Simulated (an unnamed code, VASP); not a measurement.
## LiTaF6: VASP beside the unnamed code

One calculation is typed for both programs; each brings its own data sets. How far apart do they land? The cell is taken from a series of runs on this material, whose earlier steps may have relaxed, scaled, displaced or heated it; both programs get it as it stands.

Program: the unnamed code. Level of theory: plane waves, with VASP 6.6.1 beside it; G0W0 gap at r2SCAN. Results are calculated unless marked as measured.

### 1. Starting point

Symmetry: R-3, No. 148, trigonal system. The conventional cell has a = 5.169 Å, b = 5.169 Å, c = 13.578 Å, α = 90.00°, β = 90.00°, γ = 120.00°. Nearest to Li lie 6 F at 1.99 Å. Nearest to Ta lie 6 F at 1.91 Å. Nearest to F lie 1 Ta at 1.91 Å and 1 Li at 1.99 Å. F has 1 Ta at 1.91 Å and 1 Li at 1.99 Å nearest. Farther neighbours and most contacts between anions are not listed.

### 2. The unnamed code: G0W0 gap, r2SCAN

The unnamed code runs on its default PAW (the set named soft_2) files.

Quasiparticle shifts depend on high empty states and on the cores, so they are the hardest test of two PAW sets.

input.yaml

```yaml
crystal:
  lattice:
    - [5.1693363096, 2.9845177098, 9.0520027666]
    - [-5.1693363096, 2.9845177098, 9.0520027666]
    - [0.0, -2.9845177099, 4.5260013833]
  atoms:
    - { symbol: Li, position: [0.25, 0.25, 0.5] }
    - { symbol: Ta, position: [0.0, 0.0, 0.0] }
    - { symbol: F, position: [0.324835485, 0.122695325, 0.86097381] }
    - { symbol: F, position: [0.122695325, 0.430486905, 0.64967097] }
    - { symbol: F, position: [0.430486905, 0.324835485, 0.24539065] }
    - { symbol: F, position: [0.175164515, 0.377304675, 0.13902619] }
    - { symbol: F, position: [0.377304675, 0.069513095, 0.35032903] }
    - { symbol: F, position: [0.069513095, 0.175164515, 0.75460935] }
    - { symbol: Li, position: [0.25, 0.75, 0.5] }
    - { symbol: Ta, position: [0.0, 0.5, 0.0] }
    - { symbol: F, position: [0.324835485, 0.622695325, 0.86097381] }
    - { symbol: F, position: [0.122695325, 0.930486905, 0.64967097] }
    - { symbol: F, position: [0.430486905, 0.824835485, 0.24539065] }
    - { symbol: F, position: [0.175164515, 0.877304675, 0.13902619] }
    - { symbol: F, position: [0.377304675, 0.569513095, 0.35032903] }
    - { symbol: F, position: [0.069513095, 0.675164515, 0.75460935] }
    - { symbol: Li, position: [0.75, 0.25, 0.5] }
    - { symbol: Ta, position: [0.5, 0.0, 0.0] }
    - { symbol: F, position: [0.824835485, 0.122695325, 0.86097381] }
    - { symbol: F, position: [0.622695325, 0.430486905, 0.64967097] }
    - { symbol: F, position: [0.930486905, 0.324835485, 0.24539065] }
    - { symbol: F, position: [0.675164515, 0.377304675, 0.13902619] }
    - { symbol: F, position: [0.877304675, 0.069513095, 0.35032903] }
    - { symbol: F, position: [0.569513095, 0.175164515, 0.75460935] }
    - { symbol: Li, position: [0.75, 0.75, 0.5] }
    - { symbol: Ta, position: [0.5, 0.5, 0.0] }
    - { symbol: F, position: [0.824835485, 0.622695325, 0.86097381] }
    - { symbol: F, position: [0.622695325, 0.930486905, 0.64967097] }
    - { symbol: F, position: [0.930486905, 0.824835485, 0.24539065] }
    - { symbol: F, position: [0.675164515, 0.877304675, 0.13902619] }
    - { symbol: F, position: [0.877304675, 0.569513095, 0.35032903] }
    - { symbol: F, position: [0.569513095, 0.675164515, 0.75460935] }
kpoints:
  mp_grid: { grid: [1, 1, 2] }
hamiltonian:
  xc: r2scan
scf:
  occupations: { method: fixed }
gw:
  n_empty_bands: 440
  ecut_chi: 60.0
  qp_bands: [v1, c1]
  qp_kpoints: band_edges
  screening: { model: contour_deformation }
```

Run with:

```sh
> dft run input.yaml --threads 16 --pin off --max-ram 36864MiB --backend cpu --events-out ev --progress --plain --runs-dir out
```

Numbers of over 12 decimals in the logs are rounded to 6 here.

The program printed:

```text
Engine: dft, aarch64-unknown-linux-gnu
Pseudopotentials: kind: paw
Pseudopotential: Li, paw, valence charge 3, recommended cutoff 500 eV (meta_gga), Li.paw
Pseudopotential: Ta, paw, valence charge 13, recommended cutoff 500 eV (meta_gga), Ta.paw
Pseudopotential: F, paw, valence charge 7, recommended cutoff 500 eV (meta_gga), F.paw
Functional definition: r2SCAN
  parameter k0 = 0.174
  parameter k1 = 0.065
  parameter a1 = 4.9479
  exchange = r2scan_x(k0 = k0, k1 = k1, a1 = a1)
  correlation = r2scan_c
Crystal: 32 atoms, lattice volume = 418.962 Å³
Basis set: ecut = 500 eV, 10627 PW (Γ), exchange–correlation on 320×320×160 points (64 copies of the dense FFT grid, shifted against one another)
Bands: 148, of which v1, the nominal top of the filled ones, is band 116 counted from 1 (115 counted from 0)
Symmetry: 8 space group operations
Space group: R-3 (ITA 148), of the structure as read, at distance tolerance 7.5e-5 Å
k-points: 2
Non-local potential: Li, projectors of the file, l = 0: 3, l = 1: 2, l = 2: 1
Non-local potential: Ta, projectors of the file, l = 0: 3, l = 1: 2, l = 2: 2, l = 3: 1
Non-local potential: F, projectors of the file, l = 0: 2, l = 1: 2, l = 2: 1
PAW form: soft (Blöchl's): semilocal exchange-correlation on the pseudo side does not see the compensation charge
PAW frozen core: Ta, regenerated for the run's functional (the file was generated under x = pbe(κ = 0.804, μ = 0.219515), c = pbe(β = 0.066725))
PAW frozen core: F, regenerated for the run's functional (the file was generated under x = pbe(κ = 0.804, μ = 0.219515), c = pbe(β = 0.066725))
PAW one-centre angular grid: Li, 302 points (default); XC on 327 of its mesh's 2665 points in the sphere
PAW one-centre angular grid: Ta, 590 points (default); XC on 160 Gauss nodes
PAW one-centre angular grid: F, 302 points (default); XC on 160 Gauss nodes
Initial density: superposition of atomic densities (neutral atoms: chi_scale 0, normalization atom), corrected by the library's trained network
Initial wavefunctions: pseudopotential atomic-orbital guess
Functional: x = r2scan, c = r2scan; τ floored in thin density (d = 2e-4 eV/Å³)
SCF iter   1: F=—  HF=-60073.793833 eV  |F-HF|=—  |Δ(HF+E_count)|=         —  Δρ=1.12e-2  dr2=6.26e-1  dr2_τ=1.18e0  ethr=1.77e-3  ⟨swp⟩=4.0  Hψ=989  notcnv=0  defer=53
preconditioner: auto → Resta (q_TF=auto, 2.472 Å⁻¹)  ε∞=3.1  [insulator: Δε(μ)=7.383 eV  Ē_g=17.217 eV  n_scr=110 (ndim 8)  ℏωp=25.1 eV  f_vac=0.186  ε∞_Penn≈3.1]
SCF iter   2: F=—  HF=-60074.016573 eV  |F-HF|=—  |Δ(HF+E_count)|=   2.23e-1  Δρ=5.14e-3  dr2=2.94e-2  dr2_τ=2.70e-2  ethr=2.70e-4  ⟨swp⟩=3.0  Hψ=538  notcnv=0  defer=60
SCF iter   3: F=—  HF=-60074.020967 eV  |F-HF|=—  |Δ(HF+E_count)|=   4.39e-3  Δρ=2.15e-3  dr2=9.27e-3  dr2_τ=1.72e-3  ethr=1.27e-5  ⟨swp⟩=2.0  Hψ=428  notcnv=0  defer=60
SCF iter   4: F=—  HF=-60074.020718 eV  |F-HF|=—  |Δ(HF+E_count)|=   2.49e-4  Δρ=2.35e-4  dr2=1.69e-4  dr2_τ=2.62e-5  ethr=4.00e-6  ⟨swp⟩=2.0  Hψ=404  notcnv=0  defer=60
SCF iter   5: F=—  HF=-60074.020754 eV  |F-HF|=—  |Δ(HF+E_count)|=   3.63e-5  Δρ=4.11e-5  dr2=8.77e-6  dr2_τ=1.08e-6  ethr=7.30e-8  ⟨swp⟩=2.0  Hψ=404  notcnv=0  defer=40
SCF iter   6: F=—  HF=-60074.020756 eV  |F-HF|=—  |Δ(HF+E_count)|=   2.10e-6  Δρ=1.23e-5  dr2=7.18e-7  dr2_τ=1.05e-7  ethr=3.78e-9  ⟨swp⟩=2.0  Hψ=464  notcnv=0  defer=40
SCF iter   7: F=-60074.020756 eV  HF=-60074.020756 eV  |F-HF|=5.94e-9  |Δ(HF+E_count)|=   2.27e-7  Δρ=2.98e-6  dr2=4.58e-8  dr2_τ=1.80e-9  ethr=4.31e-11  ⟨swp⟩=10.0  Hψ=1001  notcnv=0
SCF 1 converged in 7 iterations: F = -60074.020756 eV  dr2 = 4.58e-8
  greatest PAW one-centre occupation: 0.999 electrons in one spin orbital (limit 2), on the Li atom at site 24 (counted from 0), in its partial waves of l = 0
NSCF: frozen V_eff on 2 k-points
G₀W₀ screening: q 1/2
[... further progress lines ...]
NSCF: frozen V_eff on 1 k-points
NSCF: frozen V_eff on 1 k-points
[...]
SCF converged after 7 iterations
Free energy (F): -60074.020756 eV
Harris-Foulkes:  -60074.020756 eV  (|F-HF|=5.94e-9)
Internal energy: -60074.020756 eV  (E = F + TS)
E sigma→0 (E₀):  -60074.020756 eV
Fermi energy:    -0.287400 eV
--- Per-component energies (eV) ---
  E_band       = -2955.782665
  E_kinetic    = 6519.297248
  E_local      = -20989.906267  (includes V_loc(G=0)·N_el)
  E_nonlocal   = 1667.511283
  E_hartree    = 7762.521481
  E_xc         = -2752.183249
  E_vxc        = -3725.547738  (∫ρ·V_xc dr)
  E_paw        = -38649.818376  (= ΣΔE_a)
  E_vpaw       = -2207.751963  (= ΣTr[D̂ρ^β])
  E_aug_tail   = 0.024204  (compensation charges beyond the density's cutoff)
  E_vtau       = 255.543917  (kinetic-family band-sum trace: ∫τ·v_τ [+ j·A + Jᵃ·Aᵃ] dr)
  E_ewald      = -13627.688563
  E_core_change = -3.778518  (= ΣΔE_core)
  E_smearing   = -0.000000  (= −TS)
  E_closure    = -0.000000  (closes the sum)
  Σ components = -60074.020756   (vs F -60074.020756, Δ=0.00e0)
--- Band table (eV) ---
  k-point 0: bands = [... 112 lower, -0.3569, -0.3179, -0.2874, -0.2874, 6.7468, 6.7468, 6.7909, 6.7909, ... 28 higher]
  k-point 1: bands = [... 112 lower, -0.4527, -0.3569, -0.3179, -0.3179, 6.7468, 6.7909, 6.8121, 6.8121, ... 28 higher]
--- G₀W₀: contour deformation, 5 samples at zero and on the imaginary axis and 0 off it, 2 q-points, 440 empty bands' worth ---
  eigenvalues of the whole cell's RPA ε∞ on this k-mesh (on a slab, of 1 + 4πα/V) = 2.0676, 2.0676, 2.0677; static W/v taken at q = 0 is 0.483640
  bands read: the sum over 556 bands ends inside a degenerate multiplet in 2 slots, whose members it reads at an even weight; the widest, k=0: bands 556 to 557 (counted from 1) at 1/2 each
  gw.qp_kpoints: band_edges: 2 of 2 stored k-points solved, in 1 pass; an edge of the gap read off the rows below is read off those points alone
    ik  band        ε_KS         Σx   Σc(E_QP)       V_xc       Z   E_QP_lin       E_QP  E_QP is
     0   116     -0.2874   -32.0003     5.4575   -24.9049  0.7950    -1.9591    -1.9254  root
     0   117      6.7468   -15.2818    -3.5620   -21.3664  0.8493     9.3190     9.2693  root
     1   116     -0.3179   -31.9724     5.4499   -24.8795  0.7950    -1.9950    -1.9610  root
     1   117      6.7468   -15.2818    -3.5622   -21.3664  0.8492     9.3189     9.2691  root
```

The job ended after 24 s (16 threads of Arm Neoverse V2, shared host; peak memory 3.4 GiB).

In the SCF lines HF is the Harris–Foulkes energy and dr2 the Hartree energy of the density residual, in eV; the loop may stop once dr2 is under the threshold and the program's other checks hold. Hψ counts applications of the Hamiltonian.

### 3. VASP: G0W0 gap, r2SCAN

The same cell, functional and mesh now go to VASP, with its own data sets.

Lines of VASP's logs that name or quote its potential files are left out.

The run reads the wave functions of an earlier VASP run, which isn't shown here.

INCAR

```
SYSTEM = LiTaF6
PREC = Accurate
ENCUT = 520
ISMEAR = 0
SIGMA = 0.01
LREAL = Auto
METAGGA = R2SCAN
LASPH = .TRUE.
NBANDS = 556
ALGO = EVGW0
NELMGW = 1
ENCUTGW = 60
NOMEGA = 64
PRECFOCK = Fast
NBANDSGW = 124
LWAVE = .FALSE.
LCHARG = .FALSE.
```

POSCAR

```
LiTaF6
1.0
    5.1693363096      2.9845177098      9.0520027666
   -5.1693363096      2.9845177098      9.0520027666
    0.0000000000     -2.9845177099      4.5260013833
Li Ta F
4 4 24
Direct
    0.2500000000      0.2500000000      0.5000000000
    0.2500000000      0.7500000000      0.5000000000
    0.7500000000      0.2500000000      0.5000000000
    0.7500000000      0.7500000000      0.5000000000
    0.0000000000      0.0000000000      0.0000000000
    0.0000000000      0.5000000000      0.0000000000
    0.5000000000      0.0000000000      0.0000000000
    0.5000000000      0.5000000000      0.0000000000
    0.3248354850      0.1226953250      0.8609738100
    0.1226953250      0.4304869050      0.6496709700
    0.4304869050      0.3248354850      0.2453906500
    0.1751645150      0.3773046750      0.1390261900
    0.3773046750      0.0695130950      0.3503290300
    0.0695130950      0.1751645150      0.7546093500
    0.3248354850      0.6226953250      0.8609738100
    0.1226953250      0.9304869050      0.6496709700
    0.4304869050      0.8248354850      0.2453906500
    0.1751645150      0.8773046750      0.1390261900
    0.3773046750      0.5695130950      0.3503290300
    0.0695130950      0.6751645150      0.7546093500
    0.8248354850      0.1226953250      0.8609738100
    0.6226953250      0.4304869050      0.6496709700
    0.9304869050      0.3248354850      0.2453906500
    0.6751645150      0.3773046750      0.1390261900
    0.8773046750      0.0695130950      0.3503290300
    0.5695130950      0.1751645150      0.7546093500
    0.8248354850      0.6226953250      0.8609738100
    0.6226953250      0.9304869050      0.6496709700
    0.9304869050      0.8248354850      0.2453906500
    0.6751645150      0.8773046750      0.1390261900
    0.8773046750      0.5695130950      0.3503290300
    0.5695130950      0.6751645150      0.7546093500
```

KPOINTS

```
Automatic mesh
0
Gamma
1 1 2
0 0 0
```

PAW data sets: Li_sv_GW, Ta_sv_GW and F_GW (PBE family, release 64).

Run with:

```sh
> export OMP_NUM_THREADS=3
> mpirun -np 1 vasp_std
```

The program printed:

```text
[banner, memory and clock lines left out]
running    1 mpi-ranks, on    1 nodes
[...]
Offloading initialized ...    1 GPUs detected
[...]
|                                                                             |
|               ----> ADVICE to this user running VASP <----                  |
|                                                                             |
|     You enforced a specific xc type in the INCAR file but a different       |
|     [... a line on the potential file left out ...]
|     I HOPE YOU KNOW WHAT YOU ARE DOING!                                     |
|                                                                             |

|                                                                             |
|           W    W    AA    RRRRR   N    N  II  N    N   GGGG   !!!           |
|           W    W   A  A   R    R  NN   N  II  NN   N  G    G  !!!           |
|           W    W  A    A  R    R  N N  N  II  N N  N  G       !!!           |
[...]
|                                                                             |
|           W    W    AA    RRRRR   N    N  II  N    N   GGGG   !!!           |
|           W    W   A  A   R    R  NN   N  II  NN   N  G    G  !!!           |
|           W    W  A    A  R    R  N N  N  II  N N  N  G       !!!           |
|           W WW W  AAAAAA  RRRRR   N  N N  II  N  N N  G  GGG   !            |
|           WW  WW  A    A  R   R   N   NN  II  N   NN  G    G                |
|           W    W  A    A  R    R  N    N  II  N    N   GGGG   !!!           |
|                                                                             |
|     Your reciprocal lattice and k-lattice belong to different lattice       |
|     classes:                                                                |
|                                                                             |
|        The reciprocal lattice is base-centered monoclinic,                  |
|        whereas your k-lattice is rhombohedral (trigonal).                   |
|                                                                             |
|     Results are often still useful ...                                      |
|                                                                             |

 entering main loop
[key lines of the parts left out:]
E-fermi :   0.7134
```

OUTCAR, selected parts (step 3):

```text
 QP shifts <psi_nk| G(iteration)W_0 |psi_nk>: iteration 1
 for sc-GW calculations column KS-energies equals QP-energies in previous step
 and V_xc(KS)=  KS-energies - (<T + V_ion + V_H > + <T+V_H+V_ion>^1  + <V_x>^1)
 k-point   1 :       0.0000    0.0000    0.0000
  band No.  KS-energies  QP-energies   sigma(KS)   V_xc(KS)     V^pw_x(r,r')   Z            occupation Imag(sigma)
    ...
    113      -2.8648      -4.6561     -25.7295     -23.4745     -30.5595       0.7944       2.0000       0.2799
    114      -2.8250      -4.6093     -25.7870     -23.5427     -30.6172       0.7950       2.0000       0.2789
    115      -2.7956      -4.5798     -25.8147     -23.5710     -30.6478       0.7952       2.0000       0.2786
    116      -2.7956      -4.5798     -25.8147     -23.5710     -30.6478       0.7952       2.0000       0.2786
    117       4.2225       6.7952     -13.8514     -16.9026     -10.8020       0.8432       0.0000      -0.1651
    118       4.2225       6.7952     -13.8514     -16.9026     -10.8020       0.8432       0.0000      -0.1651
    119       4.2665       6.8400     -14.0074     -17.0619     -11.0027       0.8425       0.0000      -0.1639
    120       4.2665       6.8400     -14.0074     -17.0619     -11.0027       0.8425       0.0000      -0.1639
    ...

[... 3 further parts left out ...]
[key lines of the parts left out:]
E-fermi :   0.7134
```

### 4. Differences

Known differences besides the potentials themselves: VASP keeps PBE cores, the unnamed code makes them for the functional; fixed occupations in the unnamed code, narrow Gaussian smearing in VASP; the cutoff is 500 eV in the unnamed code and 520 eV in VASP (PREC = Accurate, projectors in real space); the unnamed code integrates over frequency by contour deformation, VASP on a grid of NOMEGA points; the unnamed code's G0W0 levels solve the quasiparticle equation, VASP's are linearised. Total energies have different zeros and are not compared.

Both answers:

```csv
quantity,unnamed code,VASP,difference
G0W0 gap on the mesh (eV),11.19,11.38,-0.18
Kohn-Sham gap under it (eV),7.03,7.02,+0.02
```

### 5. Summary of results

| Item | Value |
| --- | --- |
| difference in G0W0 gap on the mesh (G0W0 gap, r2SCAN) | -0.18 eV |

What this shows: The difference in G0W0 gap on the mesh is -0.18 eV (G0W0 gap, r2SCAN). Part of the difference in the G0W0 gap can come from VASP's linearised levels. How closely two codes agree says nothing of how well the functional describes the real material.

### A fault in the set-up: too few frequencies

One setting of VASP's run of step 3 needs a second look, although the log doesn't warn of it: the frequency grid. NOMEGA = 64 has to cover frequencies up to 416 eV, and near 10 eV its points are 1.69 eV apart. A coarse grid also brings a wide broadening, because the default CSHIFT goes as OMEGAMAX/NOMEGA, and that shifts the quasiparticle levels.

The cure is more frequencies, with the end of the grid's dense part (OMEGAMAX) set by hand. CSHIFT is fixed as well, or the broadening would change with every grid. After a fresh ground state and empty bands, the GW step runs with these changes:

```diff
-NBANDS = 556
+NBANDS = 558
-NOMEGA = 64
+NOMEGA = 1536
+MAXMEM = 1400
+OMEGAMAX = 30
+CSHIFT = 0.2
```

MAXMEM only caps each rank's memory. NBANDS is rounded up to a multiple of the ranks. Started by `mpirun -np 31 vasp_std`, it gives these band edges in OUTCAR:

```text
 k-point   1 :       0.0000    0.0000    0.0000
  band No.  KS-energies  QP-energies   sigma(KS)   V_xc(KS)     V^pw_x(r,r')   Z            occupation Imag(sigma)
    ...
    116      -2.7956      -4.5426     -25.7738     -23.5710     -30.6478       0.7931       2.0000       0.0468
    ...
 k-point   2 :       0.0000    0.0000    0.5000
  band No.  KS-energies  QP-energies   sigma(KS)   V_xc(KS)     V^pw_x(r,r')   Z            occupation Imag(sigma)
    ...
    117       4.2225       6.7832     -13.8753     -16.9026     -10.8021       0.8459       0.0000      -0.0269
```

One finer run alone wouldn't show convergence, so it is part of a series:

| run | NOMEGA | OMEGAMAX (eV) | CSHIFT (eV) | spacing near 10 eV (eV) | gap (eV) |
| --- | --- | --- | --- | --- | --- |
| first run | 64 | default | default | 1.69 | 11.375 |
| the same again | 64 | default | default | 1.69 | 11.374 |
| test | 768 | 30 | 0.4 | 0.08 | 11.323 |
| test | 768 | 30 | 0.2 | 0.08 | 11.313 |
| rerun | 1536 | 30 | 0.2 | 0.04 | 11.326 |

Doubling the grid from 768 to 1536 points moves the gap by 12 meV. Halving the broadening from 0.4 to 0.2 eV moves it by 10 meV. That leaves about 0.02 eV of doubt from the frequency integration. Differences are taken before rounding. The first run was on 1 × NVIDIA H100 80GB HBM3 (shared with other runs) with 1 MPI rank × 3 threads of AMD EPYC 7R13 (Zen 3), shared host. The new runs used another build of VASP 6.6.1, on 31 MPI ranks of AMD EPYC (Zen 4) in a virtual machine, shared host.

The quasiparticle gap on this mesh is 11.33 eV, not 11.38 eV: the first grid put it 0.05 eV too high. The GW correction to the starting gap is +4.31 eV in place of +4.36 eV. Any other number that rests on VASP's first quasiparticle levels is still that of the coarse grid. Convergence in the bands, the response cutoff and the k mesh is a separate matter, which this test doesn't settle.

Beside the unnamed code, whose run is unchanged:

| quantity (eV) | unnamed code | VASP, first | VASP, rerun | difference, first | difference, rerun |
| --- | --- | --- | --- | --- | --- |
| G0W0 gap | 11.19 | 11.38 | 11.33 | -0.18 | -0.13 |

The two programs' G0W0 gaps were 0.18 eV apart, and now are 0.13 eV apart. Part of the first difference came from VASP's frequency grid.

[Lines on the potential files, build, host, timing and source positions are cut from VASP's logs without a mark.]

[Logs are printed without paths, hosts, clocks, repeated set-up lines and the standing remarks that a program may print on its own settings, such as how far it seeks lower states.]

[Hosts, paths, dates, database ids (printed as entryN), source tags and the programs' standing remarks are cut or masked in the printed files.]
